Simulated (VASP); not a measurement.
# GaN (I-4m2) in VASP: dielectric tensor with r2SCAN

Aim: the dielectric tensor of GaN with r2SCAN.

Everything below comes from runs of VASP 6.6.1. Logs are shortened: lines on timing, memory, paths and dates and some standing lists are left out, and cuts for length are marked.

### 1 The cell of the first run

The structure is tetragonal, space group I-4m2 (No. 119). Conventional cell: a = 3.308 Å, b = 3.308 Å, c = 4.293 Å, α = 90.00°, β = 90.00°, γ = 90.00°. Ga (site symmetry -4m2) has 4 N at 1.97 Å within 2.6 Å. Within 2.6 Å of N (site symmetry -4m2) lie 4 Ga at 1.97 Å.

### 2 Dielectric tensor, r2SCAN (epitaxial xy strain +4.0%)

Contents of INCAR:

```
PREC = Accurate
ENCUT = 520
EDIFF = 1E-8
ISMEAR = 0
SIGMA = 0.01
LREAL = F
LASPH = T
NELM = 80
ALGO = Normal
ISIF = 2
LWAVE = F
LCHARG = F
METAGGA = R2SCAN
LMIXTAU = T
LCALCEPS = T
```

Contents of KPOINTS:

```
regular mesh
0
Gamma
  8 8 8
```

Contents of POSCAR:

```
GaN
1.0
    0.0000000000      2.3389106427      2.1467438436
    2.3389106427      0.0000000000      2.1467438436
    2.3389106427      2.3389106427      0.0000000000
Ga N
1 1
Direct
    0.0000000000      0.0000000000      0.0000000000
    0.2500000000      0.2500000000      0.2500000000
```

Potentials or basis: VASP PAW PBE potentials, release 64 (Ga_d, N).

Run with:

```console
$ cat potpaw_PBE.64/Ga_d/POTCAR potpaw_PBE.64/N/POTCAR > POTCAR
$ mpirun -np 1 vasp_std > vasp.out
```

OUTCAR:

```text
PREC = Accurate
   ENCUT = 520
   EDIFF = 1E-8
   ISMEAR = 0
   LREAL = F
   LASPH = T
   NELM = 80
   ISIF = 2
   METAGGA = R2SCAN

 ion  position               nearest neighbor table
   1  0.000  0.000  0.000-   2 1.97   2 1.97   2 1.97   2 1.97
   2  0.250  0.250  0.250-   1 1.97   1 1.97   1 1.97   1 1.97

  LATTYP: Found a body centered tetragonal cell.
 ALAT       =     3.3077191521
 C/A-ratio  =     1.2980206268

  Lattice vectors:

 A1 = (   0.0000000000,  -2.3389106427,  -2.1467438436)
 A2 = (   0.0000000000,   2.3389106427,  -2.1467438436)
 A3 = (   2.3389106427,   0.0000000000,   2.1467438436)

Analysis of symmetry for initial positions (statically):
=====================================================================
 Subroutine PRICEL returns:
 Original cell was already a primitive cell.

 Routine SETGRP: Setting up the symmetry group for a
 body centered tetragonal supercell.

 Subroutine GETGRP returns: Found  8 space group operations
 (whereof  8 operations were pure point group operations)
 out of a pool of 16 trial point group operations.

The static configuration has the point symmetry D_2d.

Analysis of symmetry for dynamics (positions and initial velocities):
=====================================================================
 Subroutine PRICEL returns:
 Original cell was already a primitive cell.

 Routine SETGRP: Setting up the symmetry group for a
 body centered tetragonal supercell.

 Subroutine GETGRP returns: Found  8 space group operations
 (whereof  8 operations were pure point group operations)
 out of a pool of 16 trial point group operations.

The dynamic configuration has the point symmetry D_2d.

 Subroutine INISYM returns: Found  8 space group operations
 (whereof  8 operations are pure point group operations),
 and found     1 'primitive' translations

----------------------------------------------------------------------------------------

                                     Primitive cell

  volume of cell :      23.4875

  direct lattice vectors                    reciprocal lattice vectors
     0.000000000  2.338910643  2.146743844    -0.213774734  0.213774734  0.232910881
     2.338910643  0.000000000  2.146743844     0.213774734 -0.213774734  0.232910881
     2.338910643  2.338910643  0.000000000     0.213774734  0.213774734 -0.232910881

  length of vectors
     3.174745994  3.174745994  3.307719152     0.381636938  0.381636938  0.381636938

  position of ions in fractional coordinates (direct lattice)
     0.000000000  0.000000000  0.000000000
     0.250000000  0.250000000  0.250000000

  ion indices of the primitive-cell ions
   primitive index   ion index
                 1           1
                 2           2

----------------------------------------------------------------------------------------

 KPOINTS: regular mesh

Automatic generation of k-mesh.
 Grid dimensions read from file:
 generate k-points for:    8    8    8

 Generating k-lattice:

  Cartesian coordinates                     Fractional coordinates (reciprocal lattice)
    -0.026721842  0.026721842  0.029113860     0.125000000 -0.000000000  0.000000000
     0.026721842 -0.026721842  0.029113860    -0.000000000  0.125000000  0.000000000
     0.026721842  0.026721842 -0.029113860     0.000000000  0.000000000  0.125000000

  Length of vectors
     0.047704617  0.047704617  0.047704617

  Shift w.r.t. Gamma in fractional coordinates (k-lattice)
     0.000000000  0.000000000  0.000000000

 Subroutine IBZKPT returns following result:
 ===========================================

 Found     59 irreducible k-points:

 Following reciprocal coordinates:
            Coordinates               Weight
[... 33 lines left out ...]
 SYSTEM =  unknown system
   PREC   = accura    normal or accurate (medium, high low for compatibility)
   ISTART =      0    job   : 0-new  1-cont  2-samecut
   ICHARG =      2    charge: 1-file 2-atom 10-const
   ISPIN  =      1    spin polarized calculation?
   LNONCOLLINEAR =      F non collinear calculations
   LSORBIT =      F    spin-orbit coupling
   LASPH  =      T    aspherical Exc in radial PAW
   ENCUT  =  520.0 eV  38.22 Ry    6.18 a.u.   5.90  5.90  6.15*2*pi/ulx,y,z
   NELM   =     80;   NELMIN=  2; NELMDL= -5     # of ELM steps
   EDIFF  = 0.1E-07   stopping-criterion for ELM
   LREAL  =      F    real-space projection
   EDIFFG = 0.1E-06   stopping-criterion for IOM
   NSW    =      0    number of steps for IOM
   IBRION =     -1    ionic relax: 0-MD 1-quasi-New 2-CG
   NFREE  =      0    steps in history (QN), initial steepest desc. (CG)
   ISIF   =      2    stress and relaxation
   ISYM   =      2    0-nonsym 1-usesym 2-fastsym
   POTIM  = 0.5000    time-step for ionic-motion
   TEBEG  =    0.0;   TEEND  =   0.0 temperature during run
   PSTRESS=    0.0 pullay stress
   NELECT =      18.0000    total number of electrons
   NUPDOWN=      -1.0000    fix difference up-down
   EMIN   =  10.00;   EMAX   =-10.00  energy-range for DOS
   EFERMI =   0.00;   METHOD = LEGACY
   ISMEAR =     0;   SIGMA  =   0.01  broadening in eV -4-tet -1-fermi 0-gaus
   EFERMI_NEDOS =   21; number of points for ismear=-14 and -15
   IALGO  =     38    algorithm
   IMIX   =      4    mixing-type and parameters
     AMIX     =   0.40;   BMIX     =  1.00
     AMIX_MAG =   1.60;   BMIX_MAG =  1.00
  volume/ion in A,a.u.               =      11.74        79.25
  Fermi-wavevector in a.u.,A,eV,Ry     =   1.498143  2.831079 30.537344  2.244431
  Thomas-Fermi vector in A             =   2.609940
   LORBIT       =      0    0 simple, 1 ext, 2 COOP (PROOUT), +10 PAW based schemes
   METAGGA = R2SCAN    functional components
   LHFCALC =     F    Hartree Fock is set to
   AEXX    =    0.0000 exact exchange contribution
   IVDW    =     0    specifies the selected vdW correction
   LEPSILON=     F    determine dielectric tensor
   LRPA    =     F    only Hartree local field effects (RPA)
   LRPA       =     F
 non-spin polarized calculation
 Gauss-broadening in eV      SIGMA  =   0.01
  energy-cutoff  :      520.00
  volume of cell :       23.49
 maximum number of plane-waves:       641
   NGX = 11   NGY = 11   NGZ = 13

 number of electron      17.9999997 magnetization

 Free energy of the ion-electron system (eV)
  ---------------------------------------------------
  ext. energy  EPLUGINS =         0.00000000
  ---------------------------------------------------
  free energy    TOTEN  =       -21.84609888 eV

  energy without entropy =      -21.84609888  energy(sigma->0) =      -21.84609888

 E-fermi :   5.0063     XC(G=0): -12.4891

 val. band max:        4.9663670281   @ k =   0.0000   0.0000   0.0000
 cond. band min:   10000.0000000000   @ k =   0.0000   0.0000   0.0000
 fundamental gap:   9995.0336329719
 Fermi energy:         5.0063411462

 k-point     1 :       0.0000    0.0000    0.0000
  band No.  band energies     occupation
      1     -11.7548      2.00000
      2      -9.1108      2.00000
      3      -9.1099      2.00000
      4      -9.0321      2.00000
      5      -8.7696      2.00000
      6      -8.7684      2.00000
      7       4.6283      2.00000
      8       4.6287      2.00000
      9       4.9664      2.00000
     10   10000.0000      0.00000
     11   10000.0000      0.00000
     12   10000.0000      0.00000
     13   10000.0000      0.00000
[... 354 lines left out ...]
  band No.  band energies     occupation
      1     -10.9580      2.00000
      2      -9.0162      2.00000
      3      -8.9524      2.00000
      4      -8.7923      2.00000
      5      -8.7412      2.00000
      6      -8.2421      2.00000
      7      -0.4975      2.00000
      8       3.2123      2.00000
      9       3.7452      2.00000
     10   10000.0000      0.00000
     11   10000.0000      0.00000
     12   10000.0000      0.00000
     13   10000.0000      0.00000

 [... further k-points ...]

------------------------ aborting loop because EDIFF is reached ----------------------------------------

            Ionic dipole moment: p[ion]=(     5.84728     5.84728     5.36686 ) |e| Angst

 Total electronic dipole moment: p[elc]=(     0.00038     0.00038     0.00620 ) |e| Angst

 MACROSCOPIC STATIC DIELECTRIC TENSOR (including local field effects)
 ------------------------------------------------------
           5.676443     0.000000    -0.000000
          -0.000000     5.676443    -0.000000
           0.000000     0.000000     5.537068
 ------------------------------------------------------

 PIEZOELECTRIC TENSOR (including local field effects) (e Angst)
          XX          YY          ZZ          XY          YZ          ZX
  --------------------------------------------------------------------------------
  x     0.00000     0.00000     0.00000    -0.00000    -1.42423     0.00000
  y     0.00000     0.00000     0.00000    -0.00000     0.00000    -1.42417
  z     0.00000     0.00000     0.00000    -1.55667     0.00000     0.00000

 PIEZOELECTRIC TENSOR (including local field effects) (C/m^2)
          XX          YY          ZZ          XY          YZ          ZX
  --------------------------------------------------------------------------------
  x     0.00000     0.00000     0.00000    -0.00000    -0.97152     0.00000
  y     0.00000     0.00000     0.00000    -0.00000     0.00000    -0.97148
  z     0.00000     0.00000     0.00000    -1.06186     0.00000     0.00000

 BORN EFFECTIVE CHARGES (including local field effects) (in |e|, cummulative output)
 ---------------------------------------------------------------------------------
 ion    1
    1     2.75044     0.00000     0.00000
    2     0.00000     2.75044     0.00000
    3     0.00000     0.00000     2.58777
 ion    2
    1    -2.75044     0.00000     0.00000
    2     0.00000    -2.75044     0.00000
    3     0.00000     0.00000    -2.58777

  FORCE on cell =-STRESS in cart. coord.  units (eV):
  Direction    XX          YY          ZZ          XY          YZ          ZX
  --------------------------------------------------------------------------------------
  -------------------------------------------------------------------------------------
  Total       -1.2485871     -1.2485871      0.1234960      0.0000000      0.0000000      0.0000000
  in kB      -85.1710369    -85.1710369      8.4241483      0.0000000      0.0000000      0.0000000
  external PRESSURE =     -53.9726418 kB  Pullay stress =       0.0000000 kB

 VOLUME and BASIS-vectors are now :
 -----------------------------------------------------------------------------
  energy-cutoff  :      520.00
  volume of cell :       23.49
      direct lattice vectors                 reciprocal lattice vectors
     0.000000000  2.338910643  2.146743844    -0.213774734  0.213774734  0.232910881
     2.338910643  0.000000000  2.146743844     0.213774734 -0.213774734  0.232910881
     2.338910643  2.338910643  0.000000000     0.213774734  0.213774734 -0.232910881

 POSITION                                       TOTAL-FORCE (eV/Angst)
 -----------------------------------------------------------------------------------
      0.00000      0.00000      0.00000         0.000000      0.000000      0.000000
      1.16946      1.16946      1.07337        -0.000000     -0.000000     -0.000000
 -----------------------------------------------------------------------------------
    total drift:                               -0.000094     -0.000094      0.000103

  FREE ENERGIE OF THE ION-ELECTRON SYSTEM (eV)
  ---------------------------------------------------
  free  energy   TOTEN  =       -21.8460988802 eV

  energy  without entropy=      -21.8460988802  energy(sigma->0) =      -21.84609888
```

It took 22 min on 1 thread of Intel Xeon 6975P-C (Granite Rapids), shared host; peak memory 0.43 GiB.

Results:

```
Band gap on the k mesh                  : 1.70 eV
Electronic dielectric tensor (diagonal) : 5.68, 5.68, 5.54
Born charges (mean of the diagonal)     : Ga +2.70; N -2.70 e
```

Electronic dielectric tensor:
```
5.68 0.00 0.00
0.00 5.68 0.00
0.00 0.00 5.54
```

Born effective charge tensors (e):
atom 1, Ga
```
2.75 0.00 0.00
0.00 2.75 0.00
0.00 0.00 2.59
```
atom 2, N
```
-2.75  0.00  0.00
 0.00 -2.75  0.00
 0.00  0.00 -2.59
```

Dipole moments of the cell (e·Å, modulo the quantum; the electronic one includes what the last applied field induces): ionic 5.847, 5.847, 5.367; electronic 0.000, 0.000, 0.006

Caveat: the cell differs from its parent crystal (epitaxial xy strain +4.0%); the PAW data sets were made with another functional, which shifts forces and pressure a little.

Where the log of VASP gives a gap of about 10000 eV, its empty bands hold a placeholder energy. The results here don't use that gap.

A second look at the settings:

The output of the VASP run above holds a warning:

```
One or more components of EFIELD_PEAD are too large for comfort. In
all probability, you are too near to the onset of Zener tunneling.
Possible SOLUTIONS:
) Choose a smaller electric field.
) Use a less dense grid of k-points.
```

The finite field is too strong for this gap and k mesh. Near the onset of Zener tunnelling the polarised state is no longer stable, and the response needn't be linear. A weaker field also needs a tight EDIFF, as the signal shrinks with it.

The run was repeated with this line in the INCAR, and nothing else changed:

```
EFIELD_PEAD = 0.002 0.002 0.002
```

The warning no longer appears.

|  | first run | second run |
| --- | --- | --- |
| electronic dielectric constant, mean of the diagonal | 5.63 | 5.56 |
| largest Born charge in size, mean of the diagonal (e) | 2.70 | 2.74 |

With the change the largest Born charge rises by 0.04 e and the dielectric constant falls by 0.07 (1.2 %). The weaker field's signal is nearer the noise of the electronic convergence, so the difference is a guide to the uncertainty rather than a correction.

Both runs used VASP 6.6.1, the later one in a build with local bug fixes that don't change this comparison. The second took 16 min on one core of an Intel Xeon 6975P-C, on a shared host.
